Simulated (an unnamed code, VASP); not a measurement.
# Cross-check of W2N between VASP and the unnamed code, part 2 of 2

One calculation is typed for both programs; each brings its own data sets. How far apart do they land? The cell is taken from a series of runs on this material, whose earlier steps may have relaxed, scaled, displaced or heated it; both programs get it as it stands.

VASP 6.6.1 and the unnamed code.

So far: The structure; VASP: zone-centre phonons, PBE.

### Step 3. The unnamed code: zone-centre phonons, PBE

Level of this step: the unnamed code beside VASP: Kohn-Sham DFT, plane waves, PBE (unnamed code).

The unnamed code runs on its PAW soft_1 files.

The same cell, functional, mesh and smearing now go to the unnamed code, which takes its cutoff from its data sets.

input.yaml

```yaml
crystal:
  lattice:
    - [2.9186573055, 0.0, 0.0]
    - [-1.4593286527, 2.5276313715, 0.0]
    - [0.0, 0.0, 29.6237063742]
  atoms:
    - { symbol: "N", position: [0.0, 0.0, 0.3375674831] }
    - { symbol: W, position: [0.3333333333, 0.6666666667, 0.3825521763] }
    - { symbol: W, position: [0.6666666667, 0.3333333333, 0.2925827899] }
  periodic: [true, true, false]
kpoints:
  mp_grid: { grid: [18, 18, 1] }
hamiltonian:
  xc: pbe
  pseudopotentials: { kind: paw, paw: { folder: soft_1 } }
scf:
  occupations: { method: methfessel_paxton, width: 0.2 }
output:
  eigenvalues: true
phonons:
  method: dfpt
```

Launch:

```console
> dft run input.yaml --threads 4 --pin off --max-ram 16384MiB --backend cpu --events-out ev --progress --plain --runs-dir out
```

Numbers of over 12 decimals in the logs are rounded to 6 here.

Output:

```text
Warning: crystal.symmetry: narrowed to the stabiliser of the run's FFT grids — unitary ops 12 → 6. A phonons.method: dfpt run fills in the rows of the dynamical matrix that it does not solve by its symmetry operations, which is exact only for operations that map its FFT grids onto themselves: filled in by any other, the frequencies could depend on the order in which like atoms are typed, or, by more than the grids' own error, on where the crystal sits among the grids' points. Excluded: 6 operations. The run can therefore solve more perturbations, solve them on more k-points, or both, and cost more. [rest of the remark cut]
Engine: dft, aarch64-unknown-linux-gnu
Pseudopotentials: kind: paw
Pseudopotential: N, paw, valence charge 5, recommended cutoff 420 eV (normal), soft_1/N.paw
Pseudopotential: W, paw, valence charge 14, recommended cutoff 420 eV (normal), soft_1/W.paw
Functional definition: PBE
  parameter kappa = 0.804
  parameter beta = 0.066725
  exchange = pbe_x(kappa = kappa, mu = beta*pi^2/3)
  correlation = pbe_c(beta = beta)
Crystal: 3 atoms, lattice volume = 218.543 Å³
Basis set: ecut = 420 eV, 4227 PW (Γ), exchange–correlation on 40×40×400 points (8 copies of the dense FFT grid, shifted against one another)
Bands: 21, of which v1, the nominal top of the filled ones, is band 17 counted from 1 (16 counted from 0)
Symmetry: 12 space group operations
k-points: 91 of 324 (irreducible under 2 space group operations, time reversal used)
Non-local potential: N, projectors of the file, l = 0: 2, l = 1: 2, l = 2: 1
Non-local potential: W, projectors of the file, l = 0: 3, l = 1: 2, l = 2: 2, l = 3: 1
PAW form: soft (Blöchl's): semilocal exchange-correlation on the pseudo side does not see the compensation charge
PAW one-centre angular grid: N, 110 points (default); XC on 64 Gauss nodes
PAW one-centre angular grid: W, 590 points (default); XC on 64 Gauss nodes
Initial density: superposition of atomic densities (neutral atoms: chi_scale 0, normalization atom)
Initial wavefunctions: pseudopotential atomic-orbital guess
Functional: x = pbe(κ = 0.804, μ = 0.219515), c = pbe(β = 0.066725)
SCF iter   1: F=—  HF=-21154.570060 eV  |F-HF|=—  |Δ(HF+E_count)|=         —  Δρ=5.15e-2  dr2=8.29e0  ethr=3.10e-3  ⟨swp⟩=11.6  Hψ=33265  notcnv=0
automatic band count: the SCF goes on with 25 bands, as 21 were too few: they end inside the smearing window of the response
preconditioner: auto → LDOS  [metal: Δε(μ)=0.119 eV  Ē_g=9.825 eV  σ=0.200 eV  W_gap=0.42  n_scr=18 (ndim 8)  ℏωp=10.4 eV  f_vac=0.746  D(μ)=1.49/eV (n_scr^D=10)  β→1.0]
SCF iter   2: F=—  HF=-21153.915082 eV  |F-HF|=—  |Δ(HF+E_count)|=   6.55e-1  S|Δr|=    0.00e0  Δρ=4.86e-2  dr2=6.27e0  ethr=3.10e-3  ⟨swp⟩=5.2  Hψ=7753  notcnv=0  defer=188
SCF iter   3: F=—  HF=-21152.694587 eV  |F-HF|=—  |Δ(HF+E_count)|=    1.22e0  S|Δr|=    0.00e0  Δρ=4.86e-3  dr2=6.70e-2  ethr=3.10e-3  ⟨swp⟩=4.1  Hψ=6213  notcnv=0  defer=147
SCF iter   4: F=—  HF=-21152.696596 eV  |F-HF|=—  |Δ(HF+E_count)|=   2.01e-3  S|Δr|=    0.00e0  Δρ=1.70e-3  dr2=6.34e-3  ethr=2.03e-4  ⟨swp⟩=3.1  Hψ=4822  notcnv=0  defer=143
SCF iter   5: F=—  HF=-21152.694581 eV  |F-HF|=—  |Δ(HF+E_count)|=   2.01e-3  S|Δr|=    0.00e0  Δρ=4.14e-4  dr2=2.35e-4  ethr=1.92e-5  ⟨swp⟩=4.4  Hψ=5172  notcnv=0  defer=143
SCF iter   6: F=—  HF=-21152.694670 eV  |F-HF|=—  |Δ(HF+E_count)|=   8.89e-5  S|Δr|=    0.00e0  Δρ=1.26e-4  dr2=4.27e-5  ethr=7.11e-7  ⟨swp⟩=3.6  Hψ=4981  notcnv=0  defer=143
SCF iter   7: F=—  HF=-21152.694694 eV  |F-HF|=—  |Δ(HF+E_count)|=   2.35e-5  S|Δr|=    0.00e0  Δρ=4.03e-5  dr2=5.04e-6  ethr=1.29e-7  ⟨swp⟩=4.0  Hψ=5018  notcnv=0  defer=143
SCF iter   8: F=—  HF=-21152.694688 eV  |F-HF|=—  |Δ(HF+E_count)|=   5.39e-6  S|Δr|=    0.00e0  Δρ=9.64e-6  dr2=3.15e-7  ethr=1.53e-8  ⟨swp⟩=3.3  Hψ=4086  notcnv=0  defer=143
SCF iter   9: F=—  HF=-21152.694659 eV  |F-HF|=—  |Δ(HF+E_count)|=   2.88e-5  S|Δr|=    0.00e0  Δρ=2.53e-6  dr2=1.21e-8  ethr=9.54e-10  ⟨swp⟩=4.1  Hψ=5003  notcnv=0  defer=146
SCF iter  10: F=—  HF=-21152.694659 eV  |F-HF|=—  |Δ(HF+E_count)|=   1.41e-8  S|Δr|=    0.00e0  Δρ=4.53e-7  dr2=8.41e-10  ethr=3.67e-11  ⟨swp⟩=4.1  Hψ=4999  notcnv=0  defer=146
SCF iter  11: F=—  HF=-21152.694659 eV  |F-HF|=—  |Δ(HF+E_count)|=   3.56e-9  S|Δr|=    0.00e0  Δρ=1.02e-7  dr2=1.65e-11  ethr=2.55e-12  ⟨swp⟩=3.8  Hψ=4003  notcnv=0  defer=146
SCF iter  12: F=-21152.694659 eV  HF=-21152.694659 eV  |F-HF|=3.64e-11  |Δ(HF+E_count)|=  6.04e-10  S|Δr|=    0.00e0  Δρ=2.27e-8  dr2=7.89e-13  ethr=1.00e-12  ⟨swp⟩=25.0  Hψ=20169  notcnv=0
SCF 1 converged in 12 iterations: F = -21152.694659 eV  dr2 = 7.89e-13
  greatest PAW one-centre occupation: 0.999 electrons in one spin orbital (limit 2), on the W atom at site 2 (counted from 0), in its partial waves of l = 0
DFPT response loops at Γ: preconditioner auto → none (partly filled bands, converged f_vac=0.750); β = 0.50; Broyden in place of MSR1
SCF converged after 12 iterations
Stability not checked: this state was not tested for a lower state beside it, because cold or Methfessel-Paxton smearing, or corrected tetrahedra, fill the levels in a way that the test cannot read (fill_not_monotonic; see scf.lower_state_search)
Free energy (F): -21152.694659 eV
Harris-Foulkes:  -21152.694659 eV  (|F-HF|=3.64e-11)
Internal energy: -21152.696377 eV  (E = F + TS)
E sigma→0 (E₀):  -21152.695089 eV
Entropy (-TS):   0.001718 eV (0.573 meV/atom)
Fermi energy:    -5.078006 eV
--- Per-component energies (eV) ---
  E_band       = -1034.955887
  E_kinetic    = 964.572460
  E_local      = -80055.914617  (includes V_loc(G=0)·N_el)
  E_nonlocal   = -15.389007
  E_hartree    = 39473.314319
  E_xc         = -589.772181
  E_vxc        = -531.420447  (∫ρ·V_xc dr)
  E_paw        = -17282.774093  (= ΣΔE_a)
  E_vpaw       = -343.433960  (= ΣTr[D̂ρ^β])
  E_aug_tail   = 0.001148  (compensation charges beyond the density's cutoff)
  E_ewald      = 36353.265595
  E_smearing   = 0.001718  (= −TS)
  E_closure    = -0.000000  (closes the sum)
  Σ components = -21152.694659   (vs F -21152.694659, Δ=0.00e0)
--- Band table (eV; the first three rows and the last of 91) ---
  k-point 0: bands = [... 13 lower, -6.8015, -6.4619, -6.3975, -6.3975, -5.3259, -4.4950, -4.4950, -4.4752, ... 4 higher]
  k-point 1: bands = [... 13 lower, -6.6973, -6.6932, -6.5683, -6.3003, -5.2909, -4.7424, -4.6862, -4.1731, ... 4 higher]
  k-point 2: bands = [... 13 lower, -7.2404, -6.8607, -6.4123, -6.0144, -5.2177, -4.8759, -4.8382, -3.8786, ... 4 higher]
  k-point 90: bands = [... 13 lower, -7.2406, -6.9527, -6.2918, -4.7351, -4.1198, -3.3809, -2.7056, -1.9659, ... 4 higher]
  ° read free of the cell's end (the report's vacuum.weakly_bound_levels)
--- Phonons (Γ-DFPT): 6 representative perturbations + reference, on 91 of 324 k-points (Σ response iterations 36) ---
  ASR residual: 9.471e-5 → 0.000e0 eV/Å²; symmetrization residual: 7.525e-6 eV/Å²
  The last average, over the group as it would stand without the narrowing to the FFT grids, took up to 8.361e-7 eV/Å² of the zone centre's force constants
  ASR residual per site (eV/Å²): 1.08e-5 9.47e-5 9.42e-5
  Γ frequencies (cm⁻¹): 0.00 0.00 0.00 74.72 74.72 144.15 177.26 177.26 617.81
  non-analytic LO–TO correction: not included (Born effective charges unavailable; polar crystals: no LO–TO splitting at Γ)
```

Run time: 1.8 min. Hardware: 4 threads of Arm Neoverse V1, shared host; peak memory 1.5 GiB.

The column dr2 measures how far the density is from self-consistency, as an energy; F and HF (Harris–Foulkes) agree once it is small.

### Step 4. Comparison

Known differences besides the potentials themselves: the unnamed code cuts the interaction across the vacuum, VASP repeats the sheet with a dipole correction (LDIPOL); the data sets hold 33 valence electrons in the unnamed code (on its PAW soft_1 files) and 17 in VASP; the cutoff is 420 eV in the unnamed code and 600 eV in VASP. Total energies have different zeros and are not compared.

The two programs side by side:

```tsv
quantity	unnamed code	VASP	difference
frequency 1 of the sorted lists (cm⁻¹)	0.0	-29.3	+29.3
```

That frequency is where the two lists differ most. Here are all the zone-centre modes by rising frequency (cm⁻¹; imaginary ones negative). Three are rigid translations and should lie at zero:

```tsv
program	modes
unnamed code	0.0, 0.0, 0.0, 74.7, 74.7, 144.2, 177.3, 177.3, 617.8
VASP	-29.3, -0.1, -0.1, 78.0, 78.0, 145.0, 197.8, 197.8, 591.1
```

Not compared: the zone-centre modes one by one (VASP has an acoustic mode far from zero). Where the cell holds vacuum, a pressure given here is an average over it and none of the material.

### Step 5. Other set-ups

Further runs change the set-up of one program: the unnamed code's method, potentials or start, or VASP's data sets, cutoff or form of LDA. The table gives that difference for each run.

```tsv
run	frequency 1 of the sorted lists (cm⁻¹)
as above	29
VASP with the data sets N and W_sv	410
```

### Step 6. Summary of results

| Quantity | Value |
| --- | --- |
| difference in frequency 1 of the sorted lists (zone-centre phonons, PBE) | 29 cm⁻¹ |

The difference in frequency 1 of the sorted lists is 29 cm⁻¹ (zone-centre phonons, PBE). The data sets hold unlike numbers of valence electrons (33 in the unnamed code and 17 in VASP), so part of the differences may come from the potentials. Zone-centre phonons, PBE, VASP with the data sets N and W_sv: the difference in frequency 1 of the sorted lists goes from 29 to 410 cm⁻¹. Such differences can come from data sets, numerical settings and the points named under the comparisons, not from the functional's error against experiment.

### Correction: the dipole correction in a response run

The main run discussed here is from an earlier part, so its input isn't shown above.

The input of VASP's phonon run of W2N at PBE with N + W combines linear response (IBRION = 8) with the dipole correction (LDIPOL). VASP doesn't warn of that, but in this version the combination can spoil the modes that move atoms along the normal. The modes show it: a free slab can be moved in any direction at no cost, so three of them must be zero, yet only two lie within 10 cm⁻¹ of zero.

The rerun leaves the dipole correction out. Changes to INCAR:

```diff
-LDIPOL = .TRUE.
-IDIPOL = 3
-DIPOL = 0.5 0.5 0.338
-LVHAR = .TRUE.
-KPAR = 2
+KPAR = 8
```

KPAR shares the k points among the ranks. The runs side by side:

| run | LDIPOL |
| --- | --- |
| first run | on |
| rerun | off |
| finite displacements | on |

The modes in cm⁻¹, with imaginary ones negative and each column sorted, so that a row need not be the same vibration throughout:

| no. | first run | rerun | finite displacements | unnamed code, unchanged |
| --- | --- | --- | --- | --- |
| 1 | -29.3 | -0.1 | -0.3 | 0.0 |
| 2 | -0.1 | -0.1 | -0.3 | 0.0 |
| 3 | -0.1 | -0.1 | 0.0 | 0.0 |
| 4 | 78.0 | 78.0 | 77.9 | 74.7 |
| 5 | 78.0 | 78.0 | 77.9 | 74.7 |
| 6 | 145.0 | 144.9 | 144.9 | 144.2 |
| 7 | 197.8 | 197.8 | 194.1 | 177.3 |
| 8 | 197.8 | 197.8 | 194.1 | 177.3 |
| 9 | 591.1 | 629.0 | 629.2 | 617.8 |

Finite displacements (IBRION = 6) are an independent check, and do work with the dipole correction. Row by row, the rerun and that check differ by at most 3.8 cm⁻¹. Differences are taken before rounding. The first run was on 2 MPI ranks of Intel Xeon Platinum 8259CL at 2.50GHz (Skylake/Cascade Lake), shared host. The new runs used another build of VASP 6.6.1, on 8 MPI ranks of AMD EPYC (Zen 3) in a virtual machine, shared host.

The same test was made on these other runs of the study (modes are numbered from the lowest):

| run | quantity | first | rerun |
| --- | --- | --- | --- |
| PBE phonon run, N + W_sv | mode 1 (cm⁻¹) | -410.3 | 0.0 |
|  | mode 9 (cm⁻¹) | 535.8 | 622.3 |

The run with the data sets N and W_sv had the dipole correction on too, so the difference in frequency given for it above doesn't measure what the data sets change. Row by row, its rerun and the unnamed code differ most at no. 7 (192.1 against 177.3 cm⁻¹) and no. 8 (192.1 against 177.3 cm⁻¹).

Row by row, the first run and the rerun differ most at no. 1 (-29.3 against -0.1 cm⁻¹) and no. 9 (591.1 against 629.0 cm⁻¹). Row by row, the rerun and the unnamed code differ most at no. 7 (197.8 against 177.3 cm⁻¹) and no. 8 (197.8 against 177.3 cm⁻¹).

The new values don't simply replace the first ones:

- PBE phonon run, N + W_sv. Row by row, its rerun and a check by finite displacements differ most at no. 7 (192.1 against 186.9 cm⁻¹) and no. 8 (192.1 against 186.9 cm⁻¹). Those frequencies stay in doubt.

[Lines on the potential files, build, host, timing and source positions are cut from VASP's logs without a mark.]

[Logs are printed without paths, hosts, clocks, repeated set-up lines and the standing remarks that a program may print on its own settings, such as how far it seeks lower states.]

[Hosts, paths, dates, database ids (printed as entryN), source tags and the programs' standing remarks are cut or masked in the printed files.]

[VASP runs that did not converge can be left out without a line of their own.]
